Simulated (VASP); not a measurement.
Wanted: the native input for a VASP 6.6.1 run.

| Property | Result |
| --- | --- |
| Task | relaxation of cell and atoms |
| Functional | PBE |
| Potentials or basis | VASP PAW PBE potentials, release 64 (Cr_pv) |
| Cutoff | 600 eV |
| k mesh | 21 × 21 × 6 |
| Occupations | gaussian, width 0.1 eV |
| Spin | no spin polarisation |
| Dipole correction | no |
| Further INCAR settings | ALGO = Fast; EDIFF = 1e-07; IBRION = 2; EDIFFG = -0.01; NSW = 100; ISIF = 3 |

The structure of Cr lies in POSCAR:

```
Cr
1.0
    2.6127777593      0.0000000000      0.0000000000
   -1.3063888796      2.2627319140      0.0000000000
    0.0000000000      0.0000000000      8.2207318052
Cr
4
Direct
    0.3333333333      0.6666666667      0.3773586798
    0.6666666667      0.3333333333      0.8773586798
    0.6666666667      0.3333333333      0.6226413202
    0.3333333333      0.6666666667      0.1226413202
```

This isn't the form of Cr at room conditions, which is bcc.

These files were run (other wordings do the same):

INCAR

```
SYSTEM = Cr
PREC = Accurate
ENCUT = 600
EDIFF = 1E-7
ISMEAR = 0
SIGMA = 0.1
LREAL = .FALSE.
LASPH = .TRUE.
NELM = 60
ALGO = Fast
ISIF = 3
LWAVE = .FALSE.
LCHARG = .FALSE.
GGA = PE
IBRION = 2
NSW = 100
EDIFFG = -0.01
```

KPOINTS

```
Automatic mesh
0
G
  21 21 6
  0 0 0
```

Potentials or basis: VASP PAW PBE potentials, release 64 (Cr_pv).

Run with:

```bash
$ cat potpaw_PBE.64/Cr_pv/POTCAR > POTCAR
$ mpirun -np 1 vasp_std > vasp.out
```

Results of the run:

The relaxed volume is 12.14 Å³/atom. The relaxed cell is a = 2.610 Å, b = 2.610 Å, c = 8.233 Å, α = 90.00°, β = 90.00°, γ = 120.00°, the space group after relaxing (to 0.1 Å) is P6_3/mmc (No. 194) and the energy gained by relaxing is 0.6 meV/atom. The ionic steps are 6 and the pressure after relaxing is 0.0 GPa.

Caveat: the highest band isn't always empty, so the run may have too few bands; the run has no spin polarisation.

Wall time 28 min on 1 thread of Intel Xeon 6975P-C (shared host), peak memory 0.39 GiB.

Checking the settings:

The output of the VASP run above holds a warning:

```
Your highest band is occupied at some k-points! Unless you are
performing a calculation for an insulator or semiconductor, without
unoccupied bands, you have included TOO FEW BANDS!! Please increase
the parameter NBANDS in file INCAR to ensure that the highest band
is unoccupied at all k-points. It is always recommended to include
a few unoccupied bands to accelerate the convergence of
molecular-dynamics runs (even for insulators or semiconductors),
since the presence of unoccupied bands improves wavefunction
prediction and helps to suppress 'band-crossings'.
```

With 28 bands the highest one wasn't always empty. A run without an empty band can't tell whether further states should be occupied, and if they should, its results are off.

So the calculation was run again with this line in the INCAR, and nothing else changed:

```
NBANDS = 40
```

The warning no longer appears.

|  | first run | second run |
| --- | --- | --- |
| relaxed volume per atom (Å³) | 12.14 | 12.14 |
| relaxed length of the first cell vector (Å) | 2.610 | 2.609 |
| relaxed length of the third cell vector (Å) | 8.233 | 8.233 |

Here the values hardly move, which could only be known by checking.

Both runs used VASP 6.6.1, the later one in a build with local bug fixes. The second took 12 min on one core of an Intel Xeon 6975P-C, on a shared host.
